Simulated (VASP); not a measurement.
# Ni3Se2: melt and quench

Aim: melt Ni3Se2, cool it fast and look at the structure left behind. The start is a cell from a database of measured crystal structures.

Method: PBEsol, spin-polarised from a ferromagnetic start; plane waves and PAW (Se, Ni), in the first sound run; inputs show where later runs differ, in VASP 6.6.1.

The database entry behind the starting cell has ideal inner coordinates that were not refined, so it need not match the best structure at ambient conditions.

## 1. Set-up

Symmetry: R32, No. 155, trigonal system. Conventional cell: a = 6.030 Å, b = 6.030 Å, c = 7.260 Å, α = 90.00°, β = 90.00°, γ = 120.00°. Nearest to Se lie 6 Ni at 2.36 to 2.38 Å. Nearest to Ni lie 4 Se at 2.36 to 2.38 Å and 4 Ni at 2.57 to 2.61 Å. Farther neighbours and most contacts between anions are not listed.

## 2. Relax the host

The later steps need the crystal at this functional's own lattice; a raised cutoff keeps the stress reliable while the cell changes.

Contents of INCAR:

```
SYSTEM = Ni3Se2
PREC = Accurate
ENCUT = 360
EDIFF = 1E-06
NELM = 120
ISMEAR = 0
SIGMA = 0.1
LREAL = .FALSE.
ALGO = Normal
GGA = PS
NBANDS = 29
ISPIN = 2
MAGMOM = 0 0 1 1 1
LMAXMIX = 4
LORBIT = 11
LWAVE = .FALSE.
LCHARG = .FALSE.
KPAR = 4
IBRION = 2
NSW = 40
ISIF = 3
EDIFFG = -0.02
POTIM = 0.4
```

Contents of POSCAR:

```
Ni3Se2
1.0
    3.0150907970      1.7407634833      2.4200351199
   -3.0150907970      1.7407634833      2.4200351199
    0.0000000000     -3.4815269665      2.4200351199
Se Ni
2 3
Direct
    0.7500000000      0.7500000000      0.7500000000
    0.2500000000      0.2500000000      0.2500000000
    0.2500000000      0.7500000000      0.5000000000
    0.7500000000      0.5000000000      0.2500000000
    0.5000000000      0.2500000000      0.7500000000
```

Contents of KPOINTS:

```
Automatic mesh
0
Gamma
5 5 5
0 0 0
```

PAW data sets: Se and Ni (PBE family, release 64).

On the command line:

```console
mpirun -np 4 vasp_std
```

The program printed:

```text
[banner, memory and clock lines left out]
running    4 mpi-ranks, on    1 nodes
 distrk:  each k-point on    1 cores,    4 groups
 distr:  one band on    1 cores,    1 groups

 POSCAR found type information on POSCAR SeNi
 POSCAR found :  2 types and       5 ions
|                                                                             |
|               ----> ADVICE to this user running VASP <----                  |
|                                                                             |
|     You enforced a specific xc type in the INCAR file but a different       |
|     [... a line on the potential file left out ...]
|     I HOPE YOU KNOW WHAT YOU ARE DOING!                                     |
|                                                                             |

 LDA part: xc-table for (Slater+PW92), standard interpolation
 POSCAR, INCAR and KPOINTS ok, starting setup
 FFT: planning ... GRIDC
 FFT: planning ... GRID_SOFT
 FFT: planning ... GRID
 WAVECAR not read
 entering main loop
       N       E                     dE             d eps       ncg     rms          rms(c)
DAV:   1     0.252170030324E+03    0.25217E+03   -0.14806E+04  2212   0.128E+03
DAV:   2    -0.963138174483E+01   -0.26180E+03   -0.25150E+03  2224   0.305E+02
DAV:   3    -0.291657795800E+02   -0.19534E+02   -0.19061E+02  2510   0.992E+01
DAV:   4    -0.296676462304E+02   -0.50187E+00   -0.50020E+00  2555   0.158E+01
DAV:   5    -0.296778034764E+02   -0.10157E-01   -0.10156E-01  2698   0.217E+00    0.183E+01
DAV:   6    -0.312875891664E+02   -0.16098E+01   -0.37467E+01  2530   0.914E+01    0.185E+01
DAV:   7    -0.275826753686E+02    0.37049E+01   -0.13494E+01  2410   0.636E+01    0.443E+00
DAV:   8    -0.276256972330E+02   -0.43022E-01   -0.99213E-01  2379   0.542E+00    0.203E+00
DAV:   9    -0.276003157492E+02    0.25381E-01   -0.66710E-02  2719   0.370E+00    0.551E-01
DAV:  10    -0.275988058790E+02    0.15099E-02   -0.10883E-02  3208   0.802E-01    0.257E-01
DAV:  11    -0.275987872419E+02    0.18637E-04   -0.18083E-03  2480   0.361E-01    0.685E-02
DAV:  12    -0.275988046878E+02   -0.17446E-04   -0.93148E-05  2906   0.116E-01    0.415E-02
DAV:  13    -0.275987980753E+02    0.66125E-05   -0.23557E-05  3021   0.681E-02    0.208E-02
DAV:  14    -0.275987983150E+02   -0.23973E-06   -0.99808E-06  2793   0.260E-02
   1 F= -.27598798E+02 E0= -.27590286E+02  d E =-.275988E+02  mag=     0.0010
 curvature:   0.00 expect dE= 0.000E+00 dE for cont linesearch  0.000E+00
 trial: gam= 0.00000 g(F)=  0.904E-02 g(S)=  0.109E+00 ort = 0.000E+00 (trialstep = 0.100E+01)
 search vector abs. value=  0.118E+00
 bond charge predicted
       N       E                     dE             d eps       ncg     rms          rms(c)
DAV:   1    -0.293740651251E+02   -0.17753E+01   -0.19270E+01  2404   0.551E+01    0.116E+01
DAV:   2    -0.298568586588E+02   -0.48279E+00   -0.23052E+01  2394   0.736E+01    0.116E+01
DAV:   3    -0.276660666414E+02    0.21908E+01   -0.77243E+00  2394   0.483E+01    0.174E+00
DAV:   4    -0.276660570763E+02    0.95651E-05   -0.56417E-01  2224   0.357E+00    0.121E+00
DAV:   5    -0.276498799614E+02    0.16177E-01   -0.30461E-02  3088   0.264E+00    0.486E-01
DAV:   6    -0.276483967335E+02    0.14832E-02   -0.11603E-02  3226   0.891E-01    0.156E-01
DAV:   7    -0.276479391965E+02    0.45754E-03   -0.19735E-03  2884   0.496E-01    0.790E-02
DAV:   8    -0.276479400863E+02   -0.88979E-06   -0.18090E-04  2544   0.774E-02    0.647E-02
DAV:   9    -0.276479125531E+02    0.27533E-04   -0.51775E-05  3314   0.105E-01    0.892E-03
DAV:  10    -0.276479126290E+02   -0.75949E-07   -0.13913E-05  2474   0.241E-02    0.298E-03
DAV:  11    -0.276479123875E+02    0.24155E-06   -0.33034E-07  1222   0.490E-03
   2 F= -.27647912E+02 E0= -.27639057E+02  d E =-.491141E-01  mag=     0.0000
[... from here on, the cycles between the ionic steps are left out ...]
   3 F= -.27649821E+02 E0= -.27641019E+02  d E =-.510222E-01  mag=    -0.0000
   4 F= -.27664079E+02 E0= -.27655155E+02  d E =-.142586E-01  mag=    -0.0000
   5 F= -.27666181E+02 E0= -.27657219E+02  d E =-.163604E-01  mag=    -0.0000
   6 F= -.27672943E+02 E0= -.27664093E+02  d E =-.676196E-02  mag=     0.0000
   7 F= -.27677543E+02 E0= -.27669151E+02  d E =-.113624E-01  mag=     0.0000
   8 F= -.27677903E+02 E0= -.27669393E+02  d E =-.117220E-01  mag=    -0.0000
   9 F= -.27677851E+02 E0= -.27669551E+02  d E =0.520420E-04  mag=    -0.0000
  10 F= -.27679471E+02 E0= -.27671056E+02  d E =-.156849E-02  mag=    -0.0000
  11 F= -.27679471E+02 E0= -.27671058E+02  d E =-.156840E-02  mag=     0.0000
  12 F= -.27679057E+02 E0= -.27670698E+02  d E =-.115428E-02  mag=    -0.0000
  13 F= -.27679469E+02 E0= -.27671057E+02  d E =-.156610E-02  mag=    -0.0000
  14 F= -.27679424E+02 E0= -.27671027E+02  d E =-.152082E-02  mag=     0.0000
  15 F= -.27679466E+02 E0= -.27671057E+02  d E =-.156347E-02  mag=    -0.0000
 curvature:  -0.00 expect dE=-0.666E-06 dE for cont linesearch -0.202E-07
 ZBRENT: accuracy reached
 trial: gam= 0.11556 g(F)=  0.171E-03 g(S)=  0.118E-03 ort =-0.264E-03 (trialstep = 0.132E+01)
 search vector abs. value=  0.335E-03
 bond charge predicted
       N       E                     dE             d eps       ncg     rms          rms(c)
DAV:   1    -0.276804306807E+02   -0.96410E-03   -0.28704E-02  2618   0.142E+00    0.259E-01
DAV:   2    -0.276806553517E+02   -0.22467E-03   -0.12417E-02  2564   0.166E+00    0.240E-01
DAV:   3    -0.276796826284E+02    0.97272E-03   -0.37219E-03  2394   0.100E+00    0.561E-02
DAV:   4    -0.276796419910E+02    0.40637E-04   -0.31499E-04  2400   0.119E-01    0.187E-02
DAV:   5    -0.276796371990E+02    0.47920E-05   -0.21038E-05  2998   0.639E-02    0.795E-03
DAV:   6    -0.276796366965E+02    0.50249E-06   -0.69816E-06  2334   0.213E-02
  16 F= -.27679637E+02 E0= -.27671215E+02  d E =-.170319E-03  mag=     0.0000
 trial-energy change:   -0.000170  1 .order   -0.000187   -0.000342   -0.000032
 step:   1.5360(harm=  1.4560)  dis= 0.00338  next Energy=   -27.679639 (dE=-0.173E-03)
 reached required accuracy - stopping structural energy minimisation
```

Wall time 84 s (4 MPI ranks of AMD EPYC 9R14 (Zen 4), shared host); peak memory 0.75 GiB; 5.6 min of CPU time.

The logs omit lines about the potential files and the build; timing stands in the text.

From OUTCAR (step 2):

```text
ion  position               nearest neighbor table
   1  0.750  0.750  0.750-   4 2.36   3 2.36   5 2.36   4 2.38   3 2.38   5 2.38
   2  0.250  0.250  0.250-   5 2.36   3 2.36   4 2.36   5 2.38   3 2.38   4 2.38
   3  0.250  0.750  0.500-   1 2.36   2 2.36   2 2.38   1 2.38   5 2.57   4 2.57   4 2.61   5 2.61

  LATTYP: Found a trigonal (rhomboedric) cell.
 ALAT       =     4.2400000001
 COS(alpha) =    -0.0113443968

 Subroutine GETGRP returns: Found  6 space group operations
 (whereof  6 operations were pure point group operations)

The static configuration has the point symmetry D_3 .

 Found     19 irreducible k-points:

   k-points           NKPTS =     19   k-points in BZ     NKDIM =     19   number of bands    NBANDS=     29

   dimension x,y,z NGX =    28 NGY =   28 NGZ =   28
   dimension x,y,z NGXF=    56 NGYF=   56 NGZF=   56

   ENCUT  =  360.0 eV  26.46 Ry    5.14 a.u.   6.56  6.56  6.56*2*pi/ulx,y,z

   NELECT =      42.0000    total number of electrons

 k-points in reciprocal lattice and weights: Automatic mesh
   0.00000000  0.00000000  0.00000000       0.008
   0.20000000  0.00000000  0.00000000       0.048
   0.40000000  0.00000000  0.00000000       0.048
   0.20000000  0.20000000  0.00000000       0.048
   0.40000000  0.20000000  0.00000000       0.096
  -0.40000000  0.20000000 -0.00000000       0.096
  -0.20000000  0.20000000  0.00000000       0.048
   0.40000000  0.40000000  0.00000000       0.048
  -0.40000000  0.40000000  0.00000000       0.048
[...]
0.40000000  0.40000000  0.40000000       0.016
  -0.40000000  0.40000000  0.40000000       0.048

 average (electrostatic) potential at core
       1 -51.7656       2 -51.7656       3 -83.6387       4 -83.6387       5 -83.6387

 E-fermi :   7.4926

 spin component 1
 k-point     1 :       0.0000    0.0000    0.0000
  band No.  band energies     occupation
    ...
     16       5.8572      1.00000
     17       6.3610      1.00000
     18       6.5412      1.00000
     19       6.5412      1.00000
     20       6.9027      1.00000
     21       8.6455      0.00000
     22       8.6455      0.00000
     23       9.3401      0.00000
     24       9.3547      0.00000
     25       9.7409      0.00000
    ...

 k-point     2 :       0.2000    0.0000    0.0000
  band No.  band energies     occupation
    ...
     16       6.0165      1.00000
     17       6.3358      1.00000
     18       6.4065      1.00000
     19       6.5041      1.00000
     20       6.9640      1.00000
     21       7.8837      0.00000
     22       8.6603      0.00000
     23       8.8831      0.00000
     24       9.8194      0.00000
     25      10.3649      0.00000
    ...

 k-point     3 :       0.4000    0.0000    0.0000
  band No.  band energies     occupation
    ...
     17       6.2476      1.00000
     18       6.3640      1.00000
     19       6.5589      1.00000
     20       6.6430      1.00000
     21       7.4345      0.79401
     22       8.2263      0.00000
     23       8.3787      0.00000
     24      10.6236      0.00000
     25      11.7389      0.00000
     26      12.7204      0.00000
    ...

 k-point     4 :       0.2000    0.2000    0.0000
  band No.  band energies     occupation
    ...
     16       6.1216      1.00000
     17       6.2484      1.00000
     18       6.3540      1.00000
     19       6.4706      1.00000
     20       7.0334      1.00000
     21       7.8178      0.00000
     22       8.3853      0.00000
     23       8.5774      0.00000
     24      10.5305      0.00000
     25      10.7219      0.00000
    ...

 k-point     5 :       0.4000    0.2000    0.0000
  band No.  band energies     occupation
    ...
     17       6.1619      1.00000
     18       6.3752      1.00000
     19       6.5103      1.00000
     20       6.7516      1.00000
     21       7.2336      0.99987
     22       8.1758      0.00000
     23       8.4106      0.00000
     24      11.2162      0.00000
     25      11.6837      0.00000
     26      13.1890      0.00000
    ...

 k-point     6 :      -0.4000    0.2000   -0.0000
  band No.  band energies     occupation
    ...
     17       6.1994      1.00000
     18       6.3427      1.00000
     19       6.4571      1.00000
     20       6.6586      1.00000
     21       7.1107      1.00000
     22       8.2347      0.00000
     23       8.4963      0.00000
     24      11.2078      0.00000
     25      11.6932      0.00000
     26      13.2100      0.00000
    ...

  Total        0.0024441      0.0024441      0.0101763      0.0000000      0.0000000      0.0000000
  in kB        0.0540882      0.0540882      0.2252071      0.0000000      0.0000000      0.0000000
  external PRESSURE =       0.1111278 kB  Pullay stress =       0.0000000 kB

  energy-cutoff  :      360.00
  volume of cell :       72.40
      direct lattice vectors                 reciprocal lattice vectors
     2.970361983  1.714939290  2.368696714     0.168329652  0.097185170  0.140724362
    -2.970361983  1.714939290  2.368696714    -0.168329652  0.097185170  0.140724362
    -0.000000000 -3.429878581  2.368696714     0.000000000 -0.194370340  0.140724362

 POSITION                                       TOTAL-FORCE (eV/Angst)
 -----------------------------------------------------------------------------------
     -0.00000      0.00000      5.40753         0.000000      0.000000      0.005331
     -0.00000      0.00000      1.69856         0.000000     -0.000000     -0.005331
     -1.46878      0.00000      3.55305        -0.000359      0.000000      0.000000
      0.73439      1.27200      3.55305         0.000180      0.000311     -0.000000
      0.73439     -1.27200      3.55305         0.000180     -0.000311      0.000000
 -----------------------------------------------------------------------------------
    total drift:                               -0.000000     -0.000000      0.000000

  FREE ENERGIE OF THE ION-ELECTRON SYSTEM (eV)
  ---------------------------------------------------
  free  energy   TOTEN  =       -27.6796366965 eV

  energy  without entropy=      -27.6627937049  energy(sigma->0) =      -27.67121520

 reached required accuracy - stopping structural energy minimisation

 total charge
# of ion       s       p       d       tot
------------------------------------------
    1        1.450   2.302   0.129   3.881
    2        1.450   2.302   0.129   3.881
    3        0.443   0.522   8.464   9.429
    4        0.443   0.522   8.464   9.429
    5        0.443   0.522   8.464   9.429
--------------------------------------------------
tot          4.227   6.172  25.650  36.049

 magnetization (x)
# of ion       s       p       d       tot
------------------------------------------
    1        0.000  -0.000  -0.000  -0.000
    2        0.000  -0.000  -0.000  -0.000
    3        0.000  -0.000   0.000   0.000
    4        0.000  -0.000   0.000   0.000
    5        0.000  -0.000   0.000   0.000
--------------------------------------------------
tot          0.000  -0.000   0.000   0.000

[... 1 further part left out ...]
```

CONTCAR:

```
Ni3Se2
   1.00000000000000
     2.9703619827428502    1.7149392903474663    2.3686967144028923
    -2.9703619827428502    1.7149392903474663    2.3686967144028923
    -0.0000000000000000   -3.4298785805985310    2.3686967144044027
  Se              Ni
     2     3
Direct
     0.7609717416871847    0.7609717416871847    0.7609717416871844
     0.2390282583128151    0.2390282583128151    0.2390282583128155
     0.2527615505523841    0.7472384494476159    0.5000000000000000
     0.7472384494476159    0.5000000000000000    0.2527615505523843
     0.4999999999999999    0.2527615505523843    0.7472384494476159
```

The moments of the start collapse, so the state is non-magnetic; other starts or orders were not tried. The k-mesh is coarse for a metal. LASPH is off, so gradient terms of the non-spherical density inside the spheres are left out; for open d or f shells this can shift gaps and moments. The PAW data sets were made with PBE, which is usual practice but a small mismatch for other functionals. The run keeps the 6 symmetry operations of its start, so it cannot find a distortion of lower symmetry.

Relaxation path:

```
step  energy less that of the first step (eV)  largest force (eV/Å)  pressure (GPa)  volume (Å³)
   1                                   0.0000                0.3360           -4.52        76.21
   2                                  -0.0491                0.5229            1.73        72.48
   3                                  -0.0510                0.4935            0.64        73.06
   4                                  -0.0653                0.2256            0.34        72.88
   5                                  -0.0674                0.1765            0.16        72.79
   6                                  -0.0741                0.1224           -0.21        72.86
   7                                  -0.0787                0.0221           -1.13        73.03
   8                                  -0.0791                0.0244           -0.94        73.00
   9                                  -0.0791                0.0793            0.91        72.00
  10                                  -0.0807                0.0376           -0.04        72.50
  11                                  -0.0807                0.0383           -0.04        72.49
  12                                  -0.0803                0.0584            0.45        72.25
  13                                  -0.0807                0.0393           -0.04        72.48
  14                                  -0.0806                0.0448            0.14        72.41
  15                                  -0.0807                0.0401            0.03        72.47
  16                                  -0.0808                0.0053            0.01        72.40
```

```
conventional cell, symmetrised  before  after  change
                         a (Å)   6.030  5.941  -1.5 %
                         b (Å)   6.030  5.941  -1.5 %
                         c (Å)   7.260  7.106  -2.1 %
              volume (Å³/atom)   15.24  14.48  -5.0 %
```

The atoms that moved most (Å, as changes of fractional coordinates times the final cell):

```
atom      dx      dy      dz  length
 Se1   0.000   0.000   0.078   0.078
 Se2   0.000   0.000  -0.078   0.078
 Ni4  -0.008  -0.014   0.000   0.016
 Ni5  -0.008   0.014   0.000   0.016
 Ni3   0.016   0.000   0.000   0.016
```

Final coordinates:

```cif
data_structure
_symmetry_space_group_name_H-M 'P 1'
_symmetry_Int_Tables_number 1
_cell_length_a 4.1683
_cell_length_b 4.1683
_cell_length_c 4.1683
_cell_angle_alpha 90.895
_cell_angle_beta 90.895
_cell_angle_gamma 90.895
_cell_volume 72.40
loop_
_atom_site_label
_atom_site_type_symbol
_atom_site_fract_x
_atom_site_fract_y
_atom_site_fract_z
_atom_site_occupancy
Se1 Se 0.76097 0.76097 0.76097 1
Se2 Se 0.23903 0.23903 0.23903 1
Ni3 Ni 0.25276 0.74724 0.50000 1
Ni4 Ni 0.74724 0.50000 0.25276 1
Ni5 Ni 0.50000 0.25276 0.74724 1
```

This step gave:

```
electronic cycles       : 122
electrons               : 42
free energy (TOTEN)     : -27.68 eV
energy at zero smearing : -27.67 eV
Fermi energy            : 7.493 eV
metallic                : yes
```

The spin moment in the PAW sphere vanishes on all atoms.

The run ended after 16 ionic steps, 0.081 eV below its first step, once forces and stress met EDIFFG = -0.02.

(Continued in part 2 of 10.)

[Lines on the potential files, build, host, timing and source positions are cut from VASP's logs without a mark.]

[Logs are printed without paths, hosts, clocks, repeated set-up lines and the standing remarks that a program may print on its own settings, such as how far it seeks lower states.]

[Hosts, paths, dates, database ids (printed as entryN), source tags and the programs' standing remarks are cut or masked in the printed files.]

[Runs that stopped without an error message from VASP are left out.]
